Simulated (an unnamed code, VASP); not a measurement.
**TiRe (Re-Ti stack, (100) layers): VASP beside the unnamed code**

Wanted: the spread between two codes on one cell, functional and k mesh. Of the first pair: The structure shown is the start of the unnamed-code relaxation below; VASP solves that cell, so the two are compared at the walk's first step.

Main program and level: unnamed code; plane waves, with VASP 6.6.1 beside it; PBEsol.

## 1. The structure

The cell holds 2 atoms: 1 Re and 1 Ti. Its edges and angles: a = 2.923 Å, b = 2.923 Å, c = 27.933 Å, α = 90.0°, β = 90.0°, γ = 90.0°. It derives from TiRe. Vacuum lies along c. The height across the vacuum is the one that the program set for its solve, not the one typed.

## 2. The unnamed code: relaxation, PBEsol

The unnamed code runs on its PAW soft_1 files.

The two programs are compared at the cell with which this relaxation starts, whose forces are those of its first step.

Input file input.yaml:

```yaml
crystal:
  lattice:
    - [2.92265, 0.0, 0.0]
    - [0.0, 2.92265, 0.0]
    - [0.0, 0.0, 13.06663]
  atoms:
    - { symbol: Re, position: [0.0, 0.0, 0.4209196] }
    - { symbol: Ti, position: [0.5, 0.5, 0.5790804] }
  periodic: [true, true, false]
kpoints:
  mp_grid: { grid: [6, 6, 1] }
hamiltonian:
  xc: pbesol
  pseudopotentials: { kind: paw, paw: { folder: soft_1 }, xc_functional: pbe }
scf:
  occupations: { method: gaussian, width: 0.1 }
output:
  forces: true
  stress: true
  eigenvalues: true
relax:
  adjacent_minimum: "off"
  f_tol: 0.05
  max_steps: 80
  cell: { stress_2d_tol: 0.02 }
```

Launch:

```console
> dft run input.yaml --threads 4 --pin off --max-ram 12288MiB --backend cpu --events-out ev --progress --plain --runs-dir out
```

Numbers of over 12 decimals in the logs are rounded to 6 here.

What it wrote:

```text
Warning: crystal.periodic: the lattice vector that does not repeat stood 0.000° off the slab's normal, 13.067 Å along it as the deck builds it. The run solves the slab on a vector along the normal, 27.933 Å long, with every atom where it was (on the deck's vector they left 11.00 Å outside them, and the widest stretch free of ions among them is 2.07 Å). A fractional position that the run reports is one of the run's ce [...]
The last accepted step is kept in <dir> (removed where the run ends without a failure and the disk answers)
crystal.periodic: the lattice vector that does not repeat stood 0.000° off the slab's normal, 13.067 Å along it as the deck builds it. The run solves the slab on a vector along the normal, 27.933 Å long, with every atom where it was (on the deck's vector they left 11.00 Å outside them, and the widest stretch free of ions among them is 2.07 Å). A fractional position that the run reports is one of the run's cell, which [...]
Engine: dft, aarch64-unknown-linux-gnu
Pseudopotentials: kind: paw
Pseudopotential: Re, paw, valence charge 15, recommended cutoff 420 eV (normal), soft_1/Re.paw
Pseudopotential: Ti, paw, valence charge 12, recommended cutoff 420 eV (normal), soft_1/Ti.paw
Functional definition: PBEsol
  exchange = pbesol_x
  correlation = pbesol_c
Crystal: 2 atoms, lattice volume = 238.603 Å³
Basis set: ecut = 420 eV, 4593 PW (Γ), exchange–correlation on 40×40×384 points (8 copies of the dense FFT grid, shifted against one another)
Bands: 18, of which v1, the nominal top of the filled ones, is band 14 counted from 1 (13 counted from 0)
Symmetry: 8 space group operations
Space group: P4mm (ITA 99), of the structure as read, at distance tolerance 6.2e-5 Å
k-points: 10 of 36
Non-local potential: Re, projectors of the file, l = 0: 3, l = 1: 2, l = 2: 2, l = 3: 1
Non-local potential: Ti, projectors of the file, l = 0: 3, l = 1: 2, l = 2: 3, l = 3: 1
PAW form: soft (Blöchl's): semilocal exchange-correlation on the pseudo side does not see the compensation charge
PAW frozen core: Re, regenerated for the run's functional, and the local potential with it (the file was generated under x = pbe(κ = 0.804, μ = 0.219515), c = pbe(β = 0.066725))
PAW frozen core: Ti, regenerated for the run's functional, and the local potential with it (the file was generated under x = pbe(κ = 0.804, μ = 0.219515), c = pbe(β = 0.066725))
PAW one-centre angular grid: Re, 590 points (default); XC on 64 Gauss nodes
PAW one-centre angular grid: Ti, 590 points (default); XC on 64 Gauss nodes
Initial density: superposition of atomic densities (neutral atoms: chi_scale 0, normalization atom)
Initial wavefunctions: pseudopotential atomic-orbital guess
Functional: x = pbesol(κ = 0.804, μ = 0.123457), c = pbesol(β = 0.046)
SCF iter   1: F=—  HF=-13209.726884 eV  |F-HF|=—  |Δ(HF+E_count)|=         —  Δρ=2.49e-2  dr2=6.66e0  ethr=3.10e-3  ⟨swp⟩=11.7  Hψ=1443  notcnv=0
[...]
iter 1 solved again at ethr=1.01e-5 eV; its pass at ethr=3.10e-3 eV (dr2=2.73e-3 eV) is discarded
SCF iter   1: F=—  HF=-13209.528153 eV  |F-HF|=—  |Δ(HF+E_count)|=         —  Δρ=6.81e-4  dr2=2.83e-3  ethr=1.01e-5  ⟨swp⟩=3.7  Hψ=1365  notcnv=0
preconditioner: auto → LDOS  [metal: Δε(μ)=0.035 eV  Ē_g=3.831 eV  σ=0.100 eV  W_gap=0.19  n_scr=16 (ndim 8)  ℏωp=8.3 eV  f_vac=0.771  D(μ)=1.83/eV (n_scr^D=10)  β→1.0]
SCF iter   2: F=—  HF=-13209.528272 eV  |F-HF|=—  |Δ(HF+E_count)|=   1.19e-4  Δρ=4.51e-4  dr2=6.43e-3  ethr=1.01e-5  ⟨swp⟩=2.2  Hψ=221  notcnv=0
SCF iter   3: F=—  HF=-13209.527987 eV  |F-HF|=—  |Δ(HF+E_count)|=   2.85e-4  Δρ=1.04e-4  dr2=1.69e-4  ethr=1.01e-5  ⟨swp⟩=2.6  Hψ=225  notcnv=0
SCF iter   4: F=—  HF=-13209.527962 eV  |F-HF|=—  |Δ(HF+E_count)|=   2.52e-5  Δρ=4.27e-5  dr2=8.80e-6  ethr=6.27e-7  ⟨swp⟩=2.4  Hψ=251  notcnv=0
SCF iter   5: F=—  HF=-13209.527966 eV  |F-HF|=—  |Δ(HF+E_count)|=   4.62e-6  Δρ=1.30e-5  dr2=1.37e-6  ethr=3.26e-8  ⟨swp⟩=3.5  Hψ=309  notcnv=0
SCF iter   6: F=—  HF=-13209.527966 eV  |F-HF|=—  |Δ(HF+E_count)|=   1.04e-7  Δρ=6.57e-6  dr2=2.06e-7  ethr=5.08e-9  ⟨swp⟩=3.3  Hψ=311  notcnv=0
SCF iter   7: F=-13209.527967 eV  HF=-13209.527967 eV  |F-HF|=4.64e-8  |Δ(HF+E_count)|=   2.00e-7  Δρ=2.37e-6  dr2=4.42e-8  ethr=7.41e-10  ⟨swp⟩=9.7  Hψ=953  notcnv=0
SCF 7 converged in 7 iterations: F = -13209.527967 eV  dr2 = 4.42e-8
relax step   7: F+E_penalty+E_count = -13209.52796671 eV  Δ(F+E_penalty+E_count) = -1.341e-3 eV  max|allowed force component| = 1.193e-2 eV/Å  Δτ_max = 0.0059 Å  P = -0.408 N/m  Ω = 221.821 Å³  energy of the carried Pulay correction = +5.214e-4 eV  fix = [c, alpha, beta]  reactions: c -0.000 N/m  (7 SCF iters, dr2 threshold 2.00e-7 eV, accepted)
[...]
relax step   8: F+E_penalty+E_count = -13209.52985357 eV  Δ(F+E_penalty+E_count) = -1.887e-3 eV  max|allowed force component| = 2.174e-2 eV/Å  Δτ_max = 0.0136 Å  P = +0.001 N/m  Ω = 218.346 Å³  energy of the carried Pulay correction = +6.342e-4 eV  fix = [c, alpha, beta]  reactions: c +0.000 N/m  (8 SCF iters, dr2 threshold 2.00e-7 eV, accepted)
[...]
relax step   9: F+E_penalty+E_count = -13209.52889916 eV  Δ(F+E_penalty+E_count) = +9.544e-4 eV  max|allowed force component| = 2.245e-2 eV/Å  Δτ_max = 0.0000 Å  P = +0.012 N/m  Ω = 218.346 Å³  fix = [c, alpha, beta]  reactions: c +0.000 N/m  stress off target by 1.19e-2 N/m on what of the cell is left free  SCF on the basis re-selected at this cell (its energy is not comparable with the rows above)  (11 SCF iters)
basis re-selected at this cell: Δ(F+E_penalty+E_count) = +9.544e-4 eV, ΔP = +0.010 N/m vs the last step (what re-selecting the basis moved, of the pressure what is left beyond the Pulay correction that the steps carried, after the strain that the cell walked since its last selection, with what the two solves' SCF thresholds leave and, on support functions, any second-order correction that the steps lacked; it is no m [...]
SCF converged after 11 iterations
Free energy (F): -13209.528899 eV
Harris-Foulkes:  -13209.528899 eV  (|F-HF|=3.82e-11)
Internal energy: -13209.518864 eV  (E = F + TS)
E sigma→0 (E₀):  -13209.523881 eV
Entropy (-TS):   -0.010036 eV (-5.018 meV/atom)
Fermi energy:    -4.355310 eV
--- Per-component energies (eV) ---
  E_band       = -860.898304
  E_kinetic    = 805.361149
  E_local      = -51837.449067  (includes V_loc(G=0)·N_el)
  E_nonlocal   = 149.418353
  E_hartree    = 25392.150107
  E_xc         = -467.164607
  E_vxc        = -432.019049  (∫ρ·V_xc dr)
  E_paw        = -9595.385176  (= ΣΔE_a)
  E_vpaw       = -330.509892  (= ΣTr[D̂ρ^β])
  E_aug_tail   = -0.000026  (compensation charges beyond the density's cutoff)
  E_ewald      = 22343.177692
  E_core_change = 0.372711  (= ΣΔE_core)
  E_smearing   = -0.010036  (= −TS)
  E_closure    = 0.000000  (closes the sum)
  Σ components = -13209.528899   (vs F -13209.528899, Δ=0.00e0)
--- Forces (eV/Å), atoms counted from 1 ---
  atom   1  Re    -0.00000000     0.00000000    -0.02244804
  atom   2  Ti     0.00000000    -0.00000000     0.02244772
  max |Σ_I F_I| component: 3.19e-7 eV/Å
--- 2D stress c σ (N/m, compression-positive) ---
        0.011883      -0.000000      -0.000000
       -0.000000       0.011883       0.000000
       -0.000000       0.000000       0.000000
  P = ½ c Tr σ = 0.0119 N/m
--- Band table (eV; the first three rows and the last of 10) ---
  k-point 0: bands = [... 10 lower, -8.6659, -5.3782, -4.4860, -4.2480, -4.2480, -4.0429, -2.6265, -1.0770]
  k-point 1: bands = [... 10 lower, -7.9043, -5.7413, -4.6958, -4.3132, -3.7376, -3.5565, -3.5165, -2.0801]
  k-point 2: bands = [... 10 lower, -6.2324, -5.8387, -4.7749, -4.6218, -4.4531, -3.2513, -2.3604, -2.1460]
  k-point 9: bands = [... 10 lower, -7.3020, -7.3020, -3.0190, -3.0190, -1.8928, -1.5141, -0.1915, 0.2115]
--- Relaxed structure (8 steps of the walk, 7 accepted, 1 SCFs on fresh bases) ---
  F+E_penalty+E_count = -13209.52889916 eV   max|allowed force component| = 2.245e-2 eV/Å   (the final SCF, on the basis selected at the relaxed cell)
  cell:  # Å, volume = 218.3461 Å³
    - [2.795838, 0.0, 0]
    - [0.0, 2.795838, 0.0]
    - [0, 0.0, 27.933257]
  atoms:
    - { symbol: Re, position: [0, 0.0, 0.205304] }
    - { symbol: Ti, position: [0.5, 0.5, 0.262476] }
```

It took 14 s on 4 threads of Arm Neoverse V1, shared host; peak memory 0.49 GiB.

## 3. VASP: single point, PBEsol, start cell, pair 1

The same cell, functional, mesh and smearing now go to VASP, with its own data sets.

Lines of VASP's logs that name or quote its potential files are left out.

Input file INCAR:

```
SYSTEM = TiRe
PREC = Accurate
ENCUT = 520
EDIFF = 1E-06
NELM = 120
ISMEAR = 0
SIGMA = 0.1
LREAL = .FALSE.
ALGO = Normal
GGA = PS
NBANDS = 15
LASPH = .TRUE.
LORBIT = 11
LWAVE = .FALSE.
LCHARG = .FALSE.
ISIF = 2
LDIPOL = .TRUE.
IDIPOL = 3
DIPOL = 0.5 0.5 0.234
LVHAR = .TRUE.
GGA_COMPAT = .FALSE.
NELMDL = -8
KPAR = 2
```

Input file POSCAR:

```
TiRe
1.0
    2.9226500000      0.0000000000      0.0000000000
    0.0000000000      2.9226500000      0.0000000000
    0.0000000000      0.0000000000     27.9332570000
Re Ti
1 1
Direct
    0.0000000000      0.0000000000      0.1968979486
    0.5000000000      0.5000000000      0.2708824467
```

Input file KPOINTS:

```
Automatic mesh
0
Gamma
6 6 1
0 0 0
```

PAW data sets: Re and Ti_sv (PBE family, release 64).

Launch:

```console
> mpirun -np 2 vasp_std
```

What it wrote:

```text
[banner, memory and clock lines left out]
running    2 mpi-ranks, on    1 nodes
 distrk:  each k-point on    1 cores,    2 groups
 distr:  one band on    1 cores,    1 groups

 POSCAR found type information on POSCAR ReTi
 POSCAR found :  2 types and       2 ions
|                                                                             |
|               ----> ADVICE to this user running VASP <----                  |
|                                                                             |
|     You enforced a specific xc type in the INCAR file but a different       |
|     [... a line on the potential file left out ...]
|     I HOPE YOU KNOW WHAT YOU ARE DOING!                                     |
|                                                                             |

 LDA part: xc-table for (Slater+PW92), standard interpolation
 POSCAR, INCAR and KPOINTS ok, starting setup
 FFT: planning ... GRIDC
 FFT: planning ... GRID_SOFT
 FFT: planning ... GRID
 WAVECAR not read
 entering main loop
       N       E                     dE             d eps       ncg     rms          rms(c)
DAV:   1     0.976169111679E+02    0.97617E+02   -0.85150E+03   482   0.945E+02
DAV:   2    -0.519931206185E+01   -0.10282E+03   -0.98464E+02   468   0.263E+02
DAV:   3    -0.186795040928E+02   -0.13480E+02   -0.13248E+02   579   0.794E+01
DAV:   4    -0.199864124306E+02   -0.13069E+01   -0.13002E+01   364   0.224E+01
DAV:   5    -0.204203610995E+02   -0.43395E+00   -0.43312E+00   528   0.121E+01
DAV:   6    -0.204313417171E+02   -0.10981E-01   -0.10979E-01   386   0.218E+00
DAV:   7    -0.204323745129E+02   -0.10328E-02   -0.10327E-02   556   0.990E-01
DAV:   8    -0.204323997482E+02   -0.25235E-04   -0.25235E-04   421   0.958E-02    0.174E+01
DAV:   9    -0.274512668668E+02   -0.70189E+01   -0.76534E+01   584   0.501E+01    0.271E+01
DAV:  10    -0.239639254005E+02    0.34873E+01   -0.17741E+02   578   0.906E+01    0.137E+01
DAV:  11    -0.182554038743E+02    0.57085E+01   -0.23735E+01   540   0.310E+01    0.542E+00
DAV:  12    -0.180606657187E+02    0.19474E+00   -0.93551E-01   511   0.944E+00    0.425E+00
DAV:  13    -0.179263602805E+02    0.13431E+00   -0.18587E-01   547   0.275E+00    0.302E+00
DAV:  14    -0.178732850586E+02    0.53075E-01   -0.31236E-02   531   0.183E+00    0.253E+00
[...]
DAV:  23    -0.177410248041E+02   -0.25549E-04   -0.32434E-05   498   0.473E-02    0.488E-03
DAV:  24    -0.177410649303E+02   -0.40126E-04   -0.39959E-06   330   0.112E-02    0.329E-03
DAV:  25    -0.177410882334E+02   -0.23303E-04   -0.24408E-06   344   0.161E-02    0.311E-03
DAV:  26    -0.177411000716E+02   -0.11838E-04   -0.11753E-06   313   0.138E-02    0.284E-03
DAV:  27    -0.177411062383E+02   -0.61667E-05   -0.21429E-07   255   0.100E-02    0.279E-03
DAV:  28    -0.177411135695E+02   -0.73311E-05   -0.46680E-07   298   0.929E-03    0.238E-03
DAV:  29    -0.177411178539E+02   -0.42844E-05   -0.25946E-07   263   0.103E-02    0.801E-04
DAV:  30    -0.177411183862E+02   -0.53232E-06   -0.13733E-07   241   0.543E-03
   1 F= -.17741118E+02 E0= -.17727047E+02  d E =-.281433E-01
```

OUTCAR, selected parts (step 3):

```text
ion  position               nearest neighbor table
   1  0.000  0.000  0.197-   2 2.92   2 2.92   2 2.92   2 2.92
   2  0.500  0.500  0.271-   1 2.92   1 2.92   1 2.92   1 2.92

  LATTYP: Found a simple tetragonal cell.
 ALAT       =     2.9226500000
 C/A-ratio  =     9.5575101363

 Subroutine GETGRP returns: Found  8 space group operations
 (whereof  8 operations were pure point group operations)

The static configuration has the point symmetry C_4v.

 Found     10 irreducible k-points:

   k-points           NKPTS =     10   k-points in BZ     NKDIM =     10   number of bands    NBANDS=     15

   dimension x,y,z NGX =    24 NGY =   24 NGZ =  210
   dimension x,y,z NGXF=    48 NGYF=   48 NGZF=  420

   ENCUT  =  520.0 eV  38.22 Ry    6.18 a.u.   5.43  5.43 51.94*2*pi/ulx,y,z

   NELECT =      19.0000    total number of electrons

 k-points in reciprocal lattice and weights: Automatic mesh
   0.00000000  0.00000000  0.00000000       0.028
   0.16666667  0.00000000  0.00000000       0.111
   0.33333333  0.00000000  0.00000000       0.111
   0.50000000  0.00000000  0.00000000       0.056
   0.16666667  0.16666667  0.00000000       0.111
   0.33333333  0.16666667  0.00000000       0.222
   0.50000000  0.16666667  0.00000000       0.111
   0.33333333  0.33333333  0.00000000       0.111
   0.50000000  0.33333333  0.00000000       0.111
   0.50000000  0.50000000  0.00000000       0.028

 dipolmoment           0.000000      0.000000     -0.024109 electrons x Angstroem

 average (electrostatic) potential at core
       1 -50.0005       2 -83.8411

 E-fermi :  -2.7492

 k-point     1 :       0.0000    0.0000    0.0000
  band No.  band energies     occupation
    ...
      5      -9.1223      2.00000
      6      -6.5276      2.00000
      7      -6.0534      2.00000
      8      -3.6455      2.00000
      9      -3.4359      2.00000
     10      -2.5657      0.00946
     11      -2.5657      0.00946
     12      -2.5051      0.00055
     13      -1.3149      0.00000
     14      -1.0215      0.00000
    ...

 k-point     2 :       0.1667    0.0000    0.0000
  band No.  band energies     occupation
    ...
      6      -6.1329      2.00000
      7      -5.5542      2.00000
      8      -4.0218      2.00000
      9      -3.2042      2.00000
     10      -2.7351      0.84138
     11      -2.5120      0.00079
     12      -2.3081      0.00000
     13      -1.7307      0.00000
     14      -1.6635      0.00000
     15      -0.4818      0.00000

 k-point     3 :       0.3333    0.0000    0.0000
  band No.  band energies     occupation
    ...
      6      -5.7462      2.00000
      7      -4.5840      2.00000
      8      -3.9057      2.00000
      9      -3.1470      2.00000
     10      -2.8223      1.69851
     11      -2.6993      0.48022
     12      -2.3507      0.00000
     13      -1.4282      0.00000
     14      -1.1898      0.00000
     15      -0.7838      0.00000

  Total       -9.7247779     -9.7247779     -4.8191630      0.0000000      0.0000000     -0.0000000
  in kB      -65.3002849    -65.3002849    -32.3598876      0.0000000      0.0000000     -0.0000000
  external PRESSURE =     -54.3201524 kB  Pullay stress =       0.0000000 kB

  energy-cutoff  :      520.00
  volume of cell :      238.60
      direct lattice vectors                 reciprocal lattice vectors
     2.922650000  0.000000000  0.000000000     0.342155236  0.000000000  0.000000000
     0.000000000  2.922650000  0.000000000     0.000000000  0.342155236  0.000000000
     0.000000000  0.000000000 27.933257000     0.000000000  0.000000000  0.035799621

 POSITION                                       TOTAL-FORCE (eV/Angst)
 -----------------------------------------------------------------------------------
      0.00000      0.00000      5.50000        -0.000000     -0.000000      2.323742
      1.46132      1.46132      7.56663         0.000000      0.000000     -2.323742
 -----------------------------------------------------------------------------------
    total drift:                                0.000000     -0.000000      0.000409

  FREE ENERGIE OF THE ION-ELECTRON SYSTEM (eV)
  ---------------------------------------------------
  free  energy   TOTEN  =       -17.7411183862 eV

  energy  without entropy=      -17.7129751246  energy(sigma->0) =      -17.72704676

 vacuum level on the upper side and lower side of the slab         1.567         2.078

 total charge
# of ion       s       p       d       tot
------------------------------------------
    1        0.579   0.300   4.538   5.417
    2        2.206   6.068   1.840  10.114
--------------------------------------------------
tot          2.784   6.368   6.378  15.530

[... 3 further parts left out ...]
```

This run has no spin polarisation. Its electron count is odd, so without a moment it is a metal by construction. The PAW data sets were made with PBE, which is usual practice but a small mismatch for other functionals. The data set Re keeps the semicore shell frozen, which is cheaper and a little less accurate.

## 4. Differences

Known differences besides the potentials themselves: the unnamed code cuts the interaction across the vacuum, VASP repeats the sheet with a dipole correction (LDIPOL); the data sets hold 27 valence electrons in the unnamed code (on its PAW soft_1 files) and 19 in VASP; the cutoff is 420 eV in the unnamed code and 520 eV in VASP; the unnamed code makes its cores anew for this functional, VASP keeps those of its PBE data sets. Total energies have different zeros and are not compared.

Forces (eV/Å; atoms numbered as in POSCAR):

```
atom       unnamed x, y, z          VASP x, y, z
 Re1   0.000, 0.000, 2.296   0.000, 0.000, 2.324
 Ti2  0.000, 0.000, -2.296  0.000, 0.000, -2.324
```

The forces differ by 16 meV/Å r.m.s., which is 1.2 % of the r.m.s. force of 1.342 eV/Å (both taken over all components). Where the cell holds vacuum, a pressure given here is an average over it and none of the material.

## 5. The unnamed code: relaxation, PBEsol

This run makes the geometry at which the two programs are then compared.

The structure compared here is the end of the unnamed-code relaxation.

This is the run of step 2 again, met here at its other cell.

(Part 1 of 2 ends here.)

[Lines on the potential files, build, host, timing and source positions are cut from VASP's logs without a mark.]

[Logs are printed without paths, hosts, clocks, repeated set-up lines and the standing remarks that a program may print on its own settings, such as how far it seeks lower states.]

[Hosts, paths, dates, database ids (printed as entryN), source tags and the programs' standing remarks are cut or masked in the printed files.]
